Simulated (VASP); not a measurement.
# MgReP3 (C2/m) in VASP: a series of runs

The runs below take MgReP3 through single point, with PBE.

All numbers are computed with VASP 6.6.1; they aren't measurements. Logs are shortened: lines on timing, memory, paths and dates and some standing lists are left out, and cuts for length are marked.

### Step 1. The cell of the first run

It takes space group C2/m (No. 12, monoclinic). The conventional cell has a = 6.778 Å, b = 7.037 Å, c = 4.575 Å, α = 90.00°, β = 132.30°, γ = 90.00°. Within 3.0 Å of Mg (site symmetry 2/m) lie 6 P at 2.29 to 2.77 Å. Re (site symmetry 2/m) has 10 P at 2.51 to 3.42 Å and 6 Mg at 3.39 to 3.52 Å within 3.6 Å. Within 3.1 Å of P (site symmetry 2) lie 2 P at 2.33 to 2.37 Å and 2 Re at 2.58 Å and 2 Mg at 2.77 Å. P (site symmetry 2/m) has 2 Mg at 2.29 Å and 2 P at 2.33 Å and 2 Re at 2.51 Å within 3.0 Å.

The cell was built from a structure type or drawn by symmetry, and may not be a known phase.

### Step 2. Single point, PBE

Contents of INCAR:

```
SYSTEM = MgReP3
ALGO = Normal
EDIFF = 1E-6
ENCUT = 600
GGA = PE
GGA_COMPAT = .FALSE.
ISIF = 2
ISMEAR = 0
LASPH = .TRUE.
LCHARG = .FALSE.
LREAL = .FALSE.
LWAVE = .FALSE.
NBANDS = 28
NELM = 120
PREC = Accurate
SIGMA = 0.2
```

Contents of KPOINTS:

```
k-points
0
G
  4 4 4
  0 0 0
```

Contents of POSCAR:

```
MgReP3
1.0
    3.3083559958     -3.5185342533     -0.7350714631
    3.3083559958      3.5185342533     -0.7350714631
   -2.8770312766      0.0000000000      4.1059146847
Mg Re P
1 1 3
Direct
    0.5000000000      0.5000000000      0.0000000000
    0.0000000000      0.0000000000      0.0000000000
    0.6684432532      0.3315567468      0.5000000000
    0.3315567468      0.6684432532      0.5000000000
    0.0000000000      0.0000000000      0.5000000000
```

Potentials or basis: VASP PAW PBE potentials, release 64 (Mg_sv, Re_sv_GW, P).

The run is started by

```bash
> cat potpaw_PBE.64/Mg_sv/POTCAR potpaw_PBE.64/Re_sv_GW/POTCAR potpaw_PBE.64/P/POTCAR > POTCAR
> mpirun -np 1 vasp_std > vasp.out
```

OUTCAR:

```text
SYSTEM = MgReP3
   EDIFF = 1E-6
   ENCUT = 600
   GGA = PE
   ISIF = 2
   ISMEAR = 0
   LASPH = .TRUE.
   LREAL = .FALSE.
   NELM = 120
   PREC = Accurate

 ion  position               nearest neighbor table
   1  0.500  0.500  0.000-   5 2.29   5 2.29
   2  0.000  0.000  0.000-   5 2.51   5 2.51   3 2.58   4 2.58   3 2.58   4 2.58
   3  0.668  0.332  0.500-   5 2.33   4 2.37   2 2.58   2 2.58
   4  0.332  0.668  0.500-   5 2.33   3 2.37   2 2.58   2 2.58
   5  0.000  0.000  0.500-   1 2.29   1 2.29   4 2.33   3 2.33   2 2.51   2 2.51

  Warning from LATTYP: Got some problem with cell dimensions!
  Tried to take original basis but could not verify dimensions!
  LATTYP: Found a base centered monoclinic cell.
 ALAT       =     6.7780674092
 B/A-ratio  =     1.0382116438
 C/A-ratio  =     0.6750014630
 COS(beta)  =    -0.6729674917

  Lattice vectors:

 A1 = (  -3.3083559958,   3.5185342533,   0.7350714631)
 A2 = (  -3.3083559958,  -3.5185342533,   0.7350714631)
 A3 = (   3.7396807150,   0.0000000000,   2.6357717585)

Analysis of symmetry for initial positions (statically):
=====================================================================
 Subroutine PRICEL returns:
 Original cell was already a primitive cell.

 Routine SETGRP: Setting up the symmetry group for a
 base centered monoclinic supercell.

 Subroutine GETGRP returns: Found  4 space group operations
 (whereof  4 operations were pure point group operations)
 out of a pool of  4 trial point group operations.

The static configuration has the point symmetry C_2h.

Analysis of symmetry for dynamics (positions and initial velocities):
=====================================================================
 Subroutine PRICEL returns:
 Original cell was already a primitive cell.

 Routine SETGRP: Setting up the symmetry group for a
 base centered monoclinic supercell.

 Subroutine GETGRP returns: Found  4 space group operations
 (whereof  4 operations were pure point group operations)
 out of a pool of  4 trial point group operations.

The dynamic configuration has the point symmetry C_2h.

 Subroutine INISYM returns: Found  4 space group operations
 (whereof  4 operations are pure point group operations),
 and found     1 'primitive' translations

----------------------------------------------------------------------------------------

                                     Primitive cell

  volume of cell :      80.7082

  direct lattice vectors                    reciprocal lattice vectors
     3.308355996 -3.518534253 -0.735071463     0.179000493 -0.142104628  0.125426380
     3.308355996  3.518534253 -0.735071463     0.179000493  0.142104628  0.125426380
    -2.877031277  0.000000000  4.105914685     0.064092006  0.000000000  0.288460622

  length of vectors
     4.885246436  4.885246436  5.013566033     0.260704197  0.260704197  0.295495035

  position of ions in fractional coordinates (direct lattice)
     0.500000000  0.500000000  0.000000000
     0.000000000  0.000000000  0.000000000
     0.668443253  0.331556747  0.500000000
     0.331556747  0.668443253  0.500000000
     0.000000000  0.000000000  0.500000000

  ion indices of the primitive-cell ions
   primitive index   ion index
                 1           1
                 2           2
                 3           3
                 4           4
                 5           5

----------------------------------------------------------------------------------------

 KPOINTS: k-points

Automatic generation of k-mesh.
 Grid dimensions read from file:
 generate k-points for:    4    4    4

 Generating k-lattice:

  Cartesian coordinates                     Fractional coordinates (reciprocal lattice)
     0.044750123 -0.035526157  0.031356595     0.250000000 -0.000000000  0.000000000
     0.044750123  0.035526157  0.031356595    -0.000000000  0.250000000  0.000000000
     0.016023001  0.000000000  0.072115156     0.000000000  0.000000000  0.250000000

  Length of vectors
     0.065176049  0.065176049  0.073873759

  Shift w.r.t. Gamma in fractional coordinates (k-lattice)
     0.000000000  0.000000000  0.000000000

 Subroutine IBZKPT returns following result:
 ===========================================

 Found     24 irreducible k-points:

 Following reciprocal coordinates:
            Coordinates               Weight
  0.000000  0.000000  0.000000      1.000000
  0.250000  0.000000  0.000000      4.000000
  0.500000  0.000000  0.000000      2.000000
  0.250000  0.250000  0.000000      2.000000
  0.500000  0.250000  0.000000      4.000000
 -0.250000  0.250000  0.000000      2.000000
[... 16 lines left out ...]
 -0.250000  0.250000  0.500000      2.000000
  0.500000  0.500000  0.500000      1.000000
   k-points           NKPTS =     24   k-points in BZ     NKDIM =     24   number of bands    NBANDS=     28
   number of dos      NEDOS =    301   number of ions     NIONS =      5
   total plane-waves  NPLWV =  64000
   dimension x,y,z NGX =    40 NGY =   40 NGZ =   40
   dimension x,y,z NGXF=    80 NGYF=   80 NGZF=   80
   ions per type =               1   1   3
   NGX,Y,Z   is equivalent  to a cutoff of  13.61, 13.61, 13.26 a.u.
   NGXF,Y,Z  is equivalent  to a cutoff of  27.22, 27.22, 26.53 a.u.
 SYSTEM =  MgReP3
   PREC   = accura    normal or accurate (medium, high low for compatibility)
   ISTART =      0    job   : 0-new  1-cont  2-samecut
   ICHARG =      2    charge: 1-file 2-atom 10-const
   ISPIN  =      1    spin polarized calculation?
   LNONCOLLINEAR =      F non collinear calculations
   LSORBIT =      F    spin-orbit coupling
   LASPH  =      T    aspherical Exc in radial PAW
   ENCUT  =  600.0 eV  44.10 Ry    6.64 a.u.   9.76  9.76 10.01*2*pi/ulx,y,z
   NELM   =    120;   NELMIN=  2; NELMDL= -5     # of ELM steps
   EDIFF  = 0.1E-05   stopping-criterion for ELM
   LREAL  =      F    real-space projection
   EDIFFG = 0.1E-04   stopping-criterion for IOM
   NSW    =      0    number of steps for IOM
   IBRION =     -1    ionic relax: 0-MD 1-quasi-New 2-CG
   NFREE  =      0    steps in history (QN), initial steepest desc. (CG)
   ISIF   =      2    stress and relaxation
   ISYM   =      2    0-nonsym 1-usesym 2-fastsym
   POTIM  = 0.5000    time-step for ionic-motion
   TEBEG  =    0.0;   TEEND  =   0.0 temperature during run
   PSTRESS=    0.0 pullay stress
   NELECT =      40.0000    total number of electrons
   NUPDOWN=      -1.0000    fix difference up-down
   EMIN   =  10.00;   EMAX   =-10.00  energy-range for DOS
   EFERMI =   0.00;   METHOD = LEGACY
   ISMEAR =     0;   SIGMA  =   0.20  broadening in eV -4-tet -1-fermi 0-gaus
   EFERMI_NEDOS =   21; number of points for ismear=-14 and -15
   IALGO  =     38    algorithm
   IMIX   =      4    mixing-type and parameters
     AMIX     =   0.40;   BMIX     =  1.00
     AMIX_MAG =   1.60;   BMIX_MAG =  1.00
  volume/ion in A,a.u.               =      16.14       108.93
  Fermi-wavevector in a.u.,A,eV,Ry     =   1.295554  2.448243 22.836853  1.678461
  Thomas-Fermi vector in A             =   2.427067
   LORBIT       =      0    0 simple, 1 ext, 2 COOP (PROOUT), +10 PAW based schemes
   GGA     = PE    functional components
   LHFCALC =     F    Hartree Fock is set to
   AEXX    =    0.0000 exact exchange contribution
   IVDW    =     0    specifies the selected vdW correction
   LEPSILON=     F    determine dielectric tensor
   LRPA    =     F    only Hartree local field effects (RPA)
 non-spin polarized calculation
 Gauss-broadening in eV      SIGMA  =   0.20
  energy-cutoff  :      600.00
  volume of cell :       80.71
 maximum number of plane-waves:      2722
 NGX is ok and might be reduce to    40
   NGX = 19   NGY = 19   NGZ = 21

 number of electron      40.0000017 magnetization

 Free energy of the ion-electron system (eV)
  ---------------------------------------------------
  ext. energy  EPLUGINS =         0.00000000
  ---------------------------------------------------
  free energy    TOTEN  =       -30.41671314 eV

  energy without entropy =      -30.36159113  energy(sigma->0) =      -30.38915214

 E-fermi :   8.0247     XC(G=0): -11.1610

 val. band max:        8.0215205155   @ k =  -0.2500   0.2500   0.0000
 cond. band min:       8.1122805012   @ k =   0.5000   0.5000   0.0000
 fundamental gap:      0.0907599857
 Fermi energy:         8.0247467795

 k-point     1 :       0.0000    0.0000    0.0000
  band No.  band energies     occupation
      1     -72.1355      2.00000
      2     -67.7878      2.00000
      3     -34.5702      2.00000
      4     -34.5574      2.00000
      5     -34.5496      2.00000
      6     -34.0590      2.00000
[... 20 lines left out ...]
     27      11.2534      0.00000
     28      14.9150      0.00000

 k-point     2 :       0.2500    0.0000    0.0000
  band No.  band energies     occupation
      1     -72.1355      2.00000
      2     -67.7878      2.00000
      3     -34.5702      2.00000
      4     -34.5573      2.00000
      5     -34.5499      2.00000
      6     -34.0609      2.00000
[... 20 lines left out ...]
     27      14.2433      0.00000
     28      14.7680      0.00000

 k-point     3 :       0.5000    0.0000    0.0000
  band No.  band energies     occupation
      1     -72.1354      2.00000
      2     -67.7878      2.00000
      3     -34.5703      2.00000
      4     -34.5571      2.00000
      5     -34.5502      2.00000
      6     -34.0629      2.00000
[... 20 lines left out ...]
     27      12.9248      0.00000
     28      14.5909      0.00000

 k-point     4 :       0.2500    0.2500    0.0000
  band No.  band energies     occupation
      1     -72.1354      2.00000
      2     -67.7877      2.00000
      3     -34.5703      2.00000
      4     -34.5571      2.00000
      5     -34.5502      2.00000
      6     -34.0628      2.00000
[... 20 lines left out ...]
     27      14.7074      0.00000
     28      15.2224      0.00000

 k-point     5 :       0.5000    0.2500    0.0000
  band No.  band energies     occupation
      1     -72.1354      2.00000
      2     -67.7878      2.00000
      3     -34.5704      2.00000
      4     -34.5573      2.00000
      5     -34.5500      2.00000
      6     -34.0611      2.00000
[... 20 lines left out ...]
     27      13.6819      0.00000
     28      14.4769      0.00000

 k-point     6 :      -0.2500    0.2500    0.0000
  band No.  band energies     occupation
      1     -72.1354      2.00000
      2     -67.7878      2.00000
      3     -34.5703      2.00000
      4     -34.5575      2.00000
      5     -34.5496      2.00000
      6     -34.0591      2.00000
[... 463 lines left out ...]
      5     -34.5494      2.00000
      6     -34.0593      2.00000
[... 20 lines left out ...]
     27      14.3701      0.00000
     28      14.7227      0.00000

 k-point    22 :       0.5000    0.2500    0.5000
  band No.  band energies     occupation
      1     -72.1354      2.00000
      2     -67.7878      2.00000
      3     -34.5703      2.00000
      4     -34.5575      2.00000
      5     -34.5500      2.00000
      6     -34.0608      2.00000
[... 20 lines left out ...]
     27      13.3807      0.00000
     28      14.6652      0.00000

 k-point    23 :      -0.2500    0.2500    0.5000
  band No.  band energies     occupation
      1     -72.1355      2.00000
      2     -67.7878      2.00000
      3     -34.5703      2.00000
      4     -34.5577      2.00000
      5     -34.5507      2.00000
      6     -34.0624      2.00000
[... 20 lines left out ...]
     27      13.4236      0.00000
     28      13.7992      0.00000

 k-point    24 :       0.5000    0.5000    0.5000
  band No.  band energies     occupation
      1     -72.1356      2.00000
      2     -67.7879      2.00000
      3     -34.5704      2.00000
      4     -34.5578      2.00000
      5     -34.5508      2.00000
      6     -34.0624      2.00000
[... 20 lines left out ...]
     27      13.8616      0.00000
     28      14.9334      0.00000

------------------------ aborting loop because EDIFF is reached ----------------------------------------

  FORCE on cell =-STRESS in cart. coord.  units (eV):
  Direction    XX          YY          ZZ          XY          YZ          ZX
  --------------------------------------------------------------------------------------
  -------------------------------------------------------------------------------------
  Total        0.0577370     -0.0932673      0.0078232      0.0000000      0.0000000     -0.0556618
  in kB        1.1461660     -1.8514940      0.1553032      0.0000000      0.0000000     -1.1049705
  external PRESSURE =      -0.1833416 kB  Pullay stress =       0.0000000 kB

 VOLUME and BASIS-vectors are now :
 -----------------------------------------------------------------------------
  energy-cutoff  :      600.00
  volume of cell :       80.71
      direct lattice vectors                 reciprocal lattice vectors
     3.308355996 -3.518534253 -0.735071463     0.179000493 -0.142104628  0.125426380
     3.308355996  3.518534253 -0.735071463     0.179000493  0.142104628  0.125426380
    -2.877031277  0.000000000  4.105914685     0.064092006  0.000000000  0.288460622

 POSITION                                       TOTAL-FORCE (eV/Angst)
 -----------------------------------------------------------------------------------
      3.30836      0.00000     -0.73507        -0.000000     -0.000000     -0.000000
      0.00000      0.00000      0.00000        -0.000000      0.000000     -0.000000
      1.86984     -1.18535      1.31789         0.000000     -0.021404      0.000000
      1.86984      1.18535      1.31789         0.000000      0.021404     -0.000000
     -1.43852      0.00000      2.05296        -0.000000      0.000000     -0.000000
 -----------------------------------------------------------------------------------
    total drift:                                0.000000     -0.000000     -0.000000

  FREE ENERGIE OF THE ION-ELECTRON SYSTEM (eV)
  ---------------------------------------------------
  free  energy   TOTEN  =       -30.4167131436 eV

  energy  without entropy=      -30.3615911304  energy(sigma->0) =      -30.38915214
```

Wall time 41 s (1 thread of Intel Xeon 6975P-C (Granite Rapids), shared host); peak memory 0.27 GiB.

Results:

* Free energy: -30.4167 eV
* Pressure: 0.0 GPa
* Largest force: 0.021 eV/Å
* Band gap on the k mesh: zero (bands 20 and 21 overlap by 0.69 eV)

Forces on the atoms (eV/Å):
```
Mg   0.000  0.000  0.000
Re   0.000  0.000  0.000
P    0.000 -0.021  0.000
P    0.000  0.021  0.000
P    0.000  0.000  0.000
```

Stress tensor (GPa, compression positive):
```
 0.11  0.00 -0.11
 0.00 -0.19  0.00
-0.11  0.00  0.02
```

Levels at points of the mesh, in eV from the Fermi level:
```
           k point  band 18  band 19  band 20  band 21  band 22  band 23
(0.00, 0.00, 0.00)    -2.21    -2.07    -1.81    -0.01     0.45     1.55
(0.50, 0.00, 0.00)    -1.55    -0.62    -0.33     0.12     0.77     1.08
(0.50, 0.50, 0.00)    -1.40    -1.13    -0.43     0.09     0.57     0.62
(0.00, 0.00, 0.50)    -1.36    -0.92    -0.15     0.78     1.07     1.40
(0.50, 0.00, 0.50)    -1.90    -0.80     0.44     1.32     2.42     3.16
(0.50, 0.50, 0.50)    -1.36    -0.91    -0.14     0.80     1.07     1.41
```

Caveat: the k points lie up to 0.41 Å⁻¹ apart, too coarse for converged energies and pressures of a metal; the cutoff is under 1.25 times the usual one of these potentials, so pressure, stress and relaxed cells hold a basis-set (Pulay) error; spin-orbit coupling is left out, which moves the levels of the heavy elements.

### Step 3. Single point, PBE

Changes to INCAR since step 2:

```diff
@@ -3,3 +3,3 @@
 EDIFF = 1E-6
-ENCUT = 600
+ENCUT = 750
 GGA = PE
```

KPOINTS is that of step 2.

POSCAR is that of step 2.

Potentials or basis: VASP PAW PBE potentials, release 64 (Mg_sv, Re_sv_GW, P).

The run is started by

```bash
> cat potpaw_PBE.64/Mg_sv/POTCAR potpaw_PBE.64/Re_sv_GW/POTCAR potpaw_PBE.64/P/POTCAR > POTCAR
> mpirun -np 1 vasp_std > vasp.out
```

Run time: 1.8 min. Hardware: 1 thread of AMD EPYC 7R13 (Zen 3), shared host; peak memory 0.35 GiB.

Results (log left out):

```
Free energy            : -30.4061 eV
Pressure               : 0.0 GPa
Largest force          : 0.021 eV/Å
Band gap on the k mesh : zero (bands 20 and 21 overlap by 0.69 eV)
```

Forces in eV/Å, atoms in the order of the input:
```
Mg   0.000  0.000  0.000
Re   0.000  0.000  0.000
P    0.000 -0.021  0.000
P    0.000  0.021  0.000
P    0.000  0.000  0.000
```

Stress tensor (GPa, compression positive):
```
 0.10  0.00 -0.14
 0.00 -0.17  0.00
-0.14  0.00  0.02
```

Levels at points of the mesh, in eV from the Fermi level:
```csv
k point,band 16,band 17,band 18,band 19,band 20,band 21,band 22,band 23,band 24,band 25
"(0.00, 0.00, 0.00)",-3.31,-2.95,-2.21,-2.07,-1.80,-0.01,0.45,1.55,2.25,2.75
"(0.50, 0.00, 0.00)",-3.69,-1.62,-1.55,-0.62,-0.33,0.12,0.77,1.08,3.51,4.02
"(0.50, 0.50, 0.00)",-1.79,-1.75,-1.40,-1.13,-0.43,0.09,0.56,0.62,2.09,3.78
"(0.00, 0.00, 0.50)",-3.54,-1.95,-1.36,-0.92,-0.15,0.78,1.07,1.41,3.50,5.50
"(0.50, 0.00, 0.50)",-3.28,-3.09,-1.90,-0.80,0.44,1.32,2.42,3.16,3.62,4.08
"(0.50, 0.50, 0.50)",-3.53,-1.94,-1.36,-0.91,-0.14,0.80,1.06,1.41,3.47,5.52
```

Caveat: the k points lie up to 0.41 Å⁻¹ apart, too coarse for converged energies and pressures of a metal; spin-orbit coupling is left out, which moves the levels of the heavy elements.

The «fundamental gap» in VASP's log is the distance between the sampled levels on either side of the Fermi energy, which even a metal has on a finite mesh.

Refining the calculation:

A setting needs another look in one of the VASP runs behind these results (MgReP3, PBE, 4×4×4 mesh, Mg_sv Re_sv_GW). ENCUT = 600 eV leaves little margin over the default cutoff (ENMAX) of the Mg_sv potential. An incomplete basis shows most in the stress, where it acts as a false pressure (Pulay stress), and so also in a relaxed cell. The usual choice for stresses is about 1.3 times the largest ENMAX.

So the calculation was run again with this line in the INCAR, and nothing else changed:

```
ENCUT = 650
```

|  | first run | second run |
| --- | --- | --- |
| pressure (GPa) | -0.02 | -0.01 |
| largest force on an atom (eV/Å) | 0.021 | 0.021 |

Here the changes are small in absolute terms, which could only be known by checking.

Both runs used VASP 6.6.1, the later one in a build with local bug fixes that don't change this comparison. The second took 52 s on one core of an Intel Xeon 6975P-C, on a shared host.
